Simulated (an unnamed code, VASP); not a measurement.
# Cross-check of CdF2 between VASP and the unnamed code, part 3 of 3

Wanted: the spread between two codes on one cell, functional and k mesh. The cell is taken from a series of runs on this material, whose earlier steps may have relaxed, scaled, displaced or heated it; both programs get it as it stands.

VASP 6.6.1 and the unnamed code.

So far: Set-up; the unnamed code: zone-centre phonons, PBE, pair 1; VASP: zone-centre phonons, PBE, pair 1; Comparison; Further runs.

### Step 6. VASP: zone-centre phonons, PBE, pair 2

Level of this step: PBE; plane waves and PAW (Cd, F) (VASP).

Second derivatives magnify differences that forces hide, and they need a tight electronic threshold.

INCAR reads:

```
SYSTEM = CdF2
PREC = Accurate
ENCUT = 600
EDIFF = 1E-08
NELM = 120
ISMEAR = 0
SIGMA = 0.01
LREAL = .FALSE.
ALGO = Normal
GGA = PE
NBANDS = 19
LORBIT = 11
LWAVE = .FALSE.
LCHARG = .FALSE.
ISIF = 2
LDIPOL = .TRUE.
IDIPOL = 3
DIPOL = 0.5 0.5 0.362
LVHAR = .TRUE.
IBRION = 8
LASPH = .TRUE.
GGA_COMPAT = .FALSE.
EFERMI = MIDGAP
NELMDL = -8
KPAR = 2
```

POSCAR reads:

```
CdF2
1.0
    3.4826581757      0.0000000000      0.0000000000
   -1.7413290878      3.0160704528      0.0000000000
    0.0000000000      0.0000000000     27.6000000000
Cd F
1 2
Direct
    0.0000000000      0.0000000000      0.3623188406
    0.3333333333      0.6666666667      0.4000038239
    0.6666666667      0.3333333333      0.3246338573
```

KPOINTS reads:

```
Automatic mesh
0
Gamma
9 9 1
0 0 0
```

Potentials, in the order of the species: Cd and F (PBE family, release 64).

Command:

```bash
> mpirun -np 2 vasp_std
```

Numbers of over 12 decimals in the logs are rounded to 6 here.

What it wrote:

```text
[... set-up lines as in an earlier step ...]
 entering main loop
       N       E                     dE             d eps       ncg     rms          rms(c)
DAV:   1     0.272917871222E+03    0.27292E+03   -0.10499E+04   456   0.113E+03
DAV:   2     0.238903717054E+02   -0.24903E+03   -0.23942E+03   644   0.273E+02
DAV:   3    -0.119266350738E+02   -0.35817E+02   -0.35721E+02   516   0.120E+02
DAV:   4    -0.125127524017E+02   -0.58612E+00   -0.58573E+00   521   0.185E+01
[...]
DAV:  27    -0.106559006060E+02   -0.26687E-07    0.34963E-11   434   0.110E-04    0.758E-06
DAV:  28    -0.106559006227E+02   -0.16721E-07    0.99225E-11   391   0.460E-05    0.635E-06
DAV:  29    -0.106559006253E+02   -0.25962E-08    0.12924E-10   438   0.146E-05
   1 F= -.10655901E+02 E0= -.10655901E+02  d E =0.000000E+00
 Linear response reoptimize wavefunctions to high precision
DAV:   1    -0.106559006270E+02   -0.17117E-08    0.14448E-10   380   0.161E-05
DAV:   2    -0.106559006270E+02    0.20009E-10    0.15485E-10   458   0.244E-06
 Linear response DOF=           4
 Linear response progress:
[...]
RMM:   7    -0.529916754141E+00   -0.10564E-04   -0.56629E-08  2739   0.135E-03    0.337E-04
RMM:   8    -0.529919804579E+00   -0.30504E-05   -0.94681E-09  2682   0.709E-04    0.597E-05
RMM:   9    -0.529919802939E+00    0.16396E-08    0.63023E-09  2834   0.125E-04    0.228E-05
 first order change of Fermi-energy  -0.34092E+00
 force on displaced ion       2 direction 1 :  -4.020  -0.000   0.000
 Linear response progress:
  Degree of freedom:   4/  4
       N       E                     dE             d eps       ncg     rms          rms(c)
RMM:   1    -0.574859700641E+00   -0.57486E+00    0.50421E-01   998   0.477E+00
RMM:   2    -0.551298663471E+00    0.23561E-01   -0.10683E-02   815   0.790E-01    0.204E-01
RMM:   3    -0.551947462623E+00   -0.64880E-03   -0.13451E-03   800   0.219E-01    0.105E-01
RMM:   4    -0.552391938339E+00   -0.44448E-03   -0.19292E-04   819   0.921E-02    0.459E-02
[...]
RMM:  22    -0.552849192979E+00   -0.32083E-07    0.17735E-08   801   0.282E-05    0.445E-07
RMM:  23    -0.552849206802E+00   -0.13823E-07    0.23730E-08   792   0.273E-05    0.262E-07
RMM:  24    -0.552849212210E+00   -0.54078E-08    0.80636E-09   738   0.270E-05    0.200E-07
 first order change of Fermi-energy  -0.21892E+01
 force on displaced ion       2 direction 3 :   0.000  -0.000  -8.257
 Linear response finished
```

Parts of OUTCAR (step 6):

```text
  Total        1.0367621      1.0367621      0.0354537      0.0000000      0.0000000     -0.0000000
  in kB        5.7296527      5.7296527      0.1959342      0.0000000      0.0000000     -0.0000000
  external PRESSURE =       3.8850799 kB  Pullay stress =       0.0000000 kB

 POSITION                                       TOTAL-FORCE (eV/Angst)
 -----------------------------------------------------------------------------------
      0.00000      0.00000     10.00000        -0.000000      0.000000      0.000000
     -0.00000      2.01071     11.04011        -0.000000      0.000000      0.075095
      1.74133      1.00536      8.95989         0.000000     -0.000000     -0.075095
 -----------------------------------------------------------------------------------
    total drift:                               -0.000000      0.000000     -0.000247

[... 1 part as in an earlier step ...]

[... 1 further part left out ...]
```

### Step 7. The unnamed code: zone-centre phonons, PBE, pair 2

The same cell, functional and mesh now go to the unnamed code, which takes its cutoff from its data sets.

The cell is taken from a series of runs on this material, whose earlier steps may have relaxed, scaled, displaced or heated it; both programs get it as it stands.

input.yaml reads:

```yaml
crystal:
  lattice:
    - [3.4826581757, 0.0, 0.0]
    - [-1.7413290878, 3.0160704528, 0.0]
    - [0.0, 0.0, 27.6]
  atoms:
    - { symbol: Cd, position: [0.0, 0.0, 0.3623188406] }
    - { symbol: F, position: [0.3333333333, 0.6666666667, 0.4000038239] }
    - { symbol: F, position: [0.6666666667, 0.3333333333, 0.3246338573] }
  periodic: [true, true, false]
kpoints:
  mp_grid: { grid: [9, 9, 1] }
hamiltonian:
  xc: pbe
  pseudopotentials: { kind: paw, paw: { folder: soft_1 } }
scf:
  occupations: { method: fixed }
output:
  eigenvalues: true
phonons:
  method: dfpt
```

Command:

```bash
> dft run input.yaml --threads 4 --pin off --max-ram 16384MiB --backend cpu --events-out ev --progress --plain --runs-dir out
```

What it wrote:

```text
[...]
Crystal: 3 atoms, lattice volume = 289.909 Å³
Basis set: ecut = 420 eV, 5691 PW (Γ), exchange–correlation on 48×48×384 points (8 copies of the dense FFT grid, shifted against one another)
Bands: 21, of which v1, the nominal top of the filled ones, is band 17 counted from 1 (16 counted from 0)
Symmetry: 12 space group operations
[...]
k-point 24: bands = [... 13 lower, -10.5981, -10.0173, -9.2687, -9.1489, -2.0361, 0.9366 (0.9366°), 1.7324, 2.4663]
  ° read free of the cell's end (the report's vacuum.weakly_bound_levels)
[...]
ASR residual: 1.025e-4 → 0.000e0 eV/Å²; symmetrization residual: 7.304e-6 eV/Å²
[...]
ASR residual per site (eV/Å²): 7.71e-5 1.01e-4 1.02e-4
  Γ frequencies (cm⁻¹): 0.00 0.00 0.00 230.77 230.77 264.90 264.90 298.94 320.12
[...]
[key lines of the parts left out:]
SCF converged after 9 iterations
Free energy (F): -9872.018427 eV
Fermi energy:    -8.900908 eV
```

Elapsed: 21 s, on 4 threads of Arm Neoverse V2, shared host; peak memory 0.92 GiB.

### Step 8. Side by side

What differs besides the data sets and the points named for the pairs above, as far as they apply: the data sets hold 34 valence electrons in the unnamed code (on its PAW soft_1 files) and 26 in VASP. Total energies have different zeros and are not compared.

Compared:

| quantity | unnamed code | VASP | difference |
| --- | --- | --- | --- |
| frequency 1 of the sorted lists (cm⁻¹) | 0.0 | -89.3 | +89.3 |

That frequency is where the two lists differ most. Here are all the zone-centre modes by rising frequency (cm⁻¹; imaginary ones negative). Three are rigid translations and should lie at zero:

| program | modes |
| --- | --- |
| unnamed code | 0.0, 0.0, 0.0, 230.8, 230.8, 264.9, 264.9, 298.9, 320.1 |
| VASP | -89.3, -0.1, -0.1, 239.6, 239.6, 277.7, 277.7, 302.4, 400.5 |

Not compared: the zone-centre modes one by one (VASP has an acoustic mode far from zero). Where the cell holds vacuum, a pressure given here is an average over it and none of the material.

### Step 9. What came out

```yaml
difference_in_frequency_1_of_the_sorted_lists_zone_centre_phonons_pbe_pair_1: 90 cm⁻¹
difference_in_frequency_1_of_the_sorted_lists_zone_centre_phonons_pbe_pair_2: 89 cm⁻¹
```

What this shows: The difference in frequency 1 of the sorted lists is 90 cm⁻¹ (zone-centre phonons, PBE, pair 1). The data sets hold unlike numbers of valence electrons (34 in the unnamed code and 26 in VASP), so part of the differences may come from the potentials. Zone-centre phonons, PBE, pair 1, VASP with the data sets Cd_sv_GW and F: the difference in frequency 1 of the sorted lists goes from 90 to 512 cm⁻¹. What causes the difference of the zone-centre phonons, PBE, pair 2 pair stays open here. How closely two codes agree says nothing of how well the functional describes the real material.

### Going back: the dipole correction in a response run

Step 3, named below, is in an earlier part.

The input of VASP's phonon run in step 3 combines linear response (IBRION = 8) with the dipole correction (LDIPOL). VASP doesn't warn of that, but in this version the combination can spoil the modes that move atoms along the normal. The modes show it: a free slab can be moved in any direction at no cost, so three of them must be zero, yet only two lie within 10 cm⁻¹ of zero.

The rerun leaves the dipole correction out. Changes to INCAR:

```diff
-LDIPOL = .TRUE.
-IDIPOL = 3
-DIPOL = 0.5 0.5 0.362
-LVHAR = .TRUE.
-KPAR = 2
+KPAR = 4
```

KPAR shares the k points among the ranks. Before and after:

| run | LDIPOL |
| --- | --- |
| first run | on |
| rerun | off |
| finite displacements | on |

The modes in cm⁻¹, with imaginary ones negative and each column sorted, so that a row need not be the same vibration throughout:

| no. | first run | rerun | finite displacements |
| --- | --- | --- | --- |
| 1 | -90.3 | -0.3 | -0.2 |
| 2 | -0.2 | -0.2 | -0.2 |
| 3 | -0.2 | -0.2 | -0.1 |
| 4 | 241.2 | 241.2 | 241.4 |
| 5 | 241.2 | 241.2 | 241.4 |
| 6 | 283.2 | 283.2 | 283.1 |
| 7 | 283.2 | 283.2 | 283.1 |
| 8 | 309.4 | 308.3 | 308.3 |
| 9 | 410.2 | 328.2 | 333.1 |

Finite displacements (IBRION = 6) are an independent check, and do work with the dipole correction. Row by row, the rerun and that check differ by at most 4.9 cm⁻¹. The first run was on 2 MPI ranks of Intel Xeon Platinum 8259CL at 2.50GHz (Skylake/Cascade Lake), shared host. The new runs used another build of VASP 6.6.1, on 4 MPI ranks of AMD EPYC (Zen 3) in a virtual machine, shared host.

The same test was made on these other runs of the study (modes are numbered from the lowest):

| run | quantity | first | rerun |
| --- | --- | --- | --- |
| PBE phonon run, Cd_sv_GW + F, first cell vector 3.447 Å | mode 1 (cm⁻¹) | -512.0 | -1.1 |
|  | mode 9 (cm⁻¹) | 449.6 | 324.2 |
| PBE phonon run, Cd + F, first cell vector 3.483 Å (step 6) | mode 1 (cm⁻¹) | -89.3 | -0.1 |
|  | mode 9 (cm⁻¹) | 400.5 | 318.8 |

The run with the data sets Cd_sv_GW and F had the dipole correction on too, so the difference in frequency given for it above doesn't measure what the data sets change. Row by row, its rerun and the unnamed code differ by at most 4.6 cm⁻¹.

Row by row, the first run and the rerun differ most at no. 1 (-90.3 against -0.3 cm⁻¹) and no. 9 (410.2 against 328.2 cm⁻¹). The new values replace the first ones. Whatever else rests on the first run is still printed as it gave it, and may be off too.

[Lines on the potential files, build, host, timing and source positions are cut from VASP's logs without a mark.]

[Logs are printed without paths, hosts, clocks, repeated set-up lines and the standing remarks that a program may print on its own settings, such as how far it seeks lower states.]

[Hosts, paths, dates, database ids (printed as entryN), source tags and the programs' standing remarks are cut or masked in the printed files.]

[VASP runs that did not converge can be left out without a line of their own.]
